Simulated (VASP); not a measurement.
Input of a VASP 6.6.1 run:

The input INCAR:

```
SYSTEM = HfTeSe5
PREC = Accurate ; ENCUT = 520
EDIFF = 1E-7 ; ISMEAR = 0
SIGMA = 0.1 ; LREAL = .False.
LASPH = .True. ; NELM = 120
ALGO = Normal ; ISIF = 3
LWAVE = .False. ; LCHARG = .False.
GGA = PE ; IBRION = 2
NSW = 60 ; EDIFFG = -0.005
POTIM = 0.3 ; KPAR = 4
```

Contents of KPOINTS:

```
regular mesh
0
Gamma
  8 8 4
  0 0 0
```

Contents of POSCAR:

```
HfTeSe5                                 
1.0
    4.0919074426      0.0000000000      0.0000000000
    0.0000000000      4.0919074426      0.0000000000
    0.0000000000      0.0000000000     11.9141774866
  Hf              Te              Se            
     1     1     5
Direct
     0.0000000000000000    0.0000000000000000    0.5000000000000000
     0.5000000000000000    0.5000000000000000    0.0000000000000000
     0.0000000000000000    0.5000000000000000    0.3434022176519277
     0.0000000000000000    0.5000000000000000    0.6565977823480722
     0.5000000000000000    0.0000000000000000    0.3434022176519277
     0.5000000000000000    0.0000000000000000    0.6565977823480722
     0.0000000000000000    0.0000000000000000    0.0000000000000000
```

Potentials or basis: VASP PAW PBE potentials, release 64 (Hf_pv, Te, Se).

Run with:

```sh
$ cat potpaw_PBE.64/Hf_pv/POTCAR potpaw_PBE.64/Te/POTCAR potpaw_PBE.64/Se/POTCAR > POTCAR
$ mpirun -np 4 vasp_std > vasp.out
```

(1) Predict the relaxed volume.

(2) Estimate the space group after relaxing (to 0.05 Å).

Results:

(1) 28.49 Å³/atom.

(2) P4/mmm (No. 123).

Caveat: this functional lacks dispersion, which binds the layers, so the pressure and a relaxed spacing across them are unreliable.

Time and hardware: the PBE cell relaxation behind this (7 atoms in its input) took 75 s of wall time on 4 MPI ranks of Intel Xeon Platinum 8488C (Sapphire Rapids). The host was shared, so the time is rough.

Checking the settings:

There is a warning in the output of the VASP run above:

```
Your highest band is occupied at some k-points! Unless you are
performing a calculation for an insulator or semiconductor, without
unoccupied bands, you have included TOO FEW BANDS!! Please increase
the parameter NBANDS in file INCAR to ensure that the highest band
is unoccupied at all k-points. It is always recommended to include
a few unoccupied bands to accelerate the convergence of
molecular-dynamics runs (even for insulators or semiconductors),
since the presence of unoccupied bands improves wavefunction
prediction and helps to suppress 'band-crossings'.
```

With 27 bands the highest one wasn't always empty. A run without an empty band can't tell whether further states should be occupied, and if they should, its results are off.

So the calculation was run again with this line in the INCAR, all else as before:

```
NBANDS = 38
```

The warning no longer appears.

|  | first run | second run |
| --- | --- | --- |
| relaxed volume per atom (Å³) | 28.49 | 28.49 |

Here the values hardly move, which could only be known by checking.

Both runs used VASP 6.6.1, the later one in a build with local bug fixes. The second took 220 s on one core of an Intel Xeon 6975P-C, on a shared host.
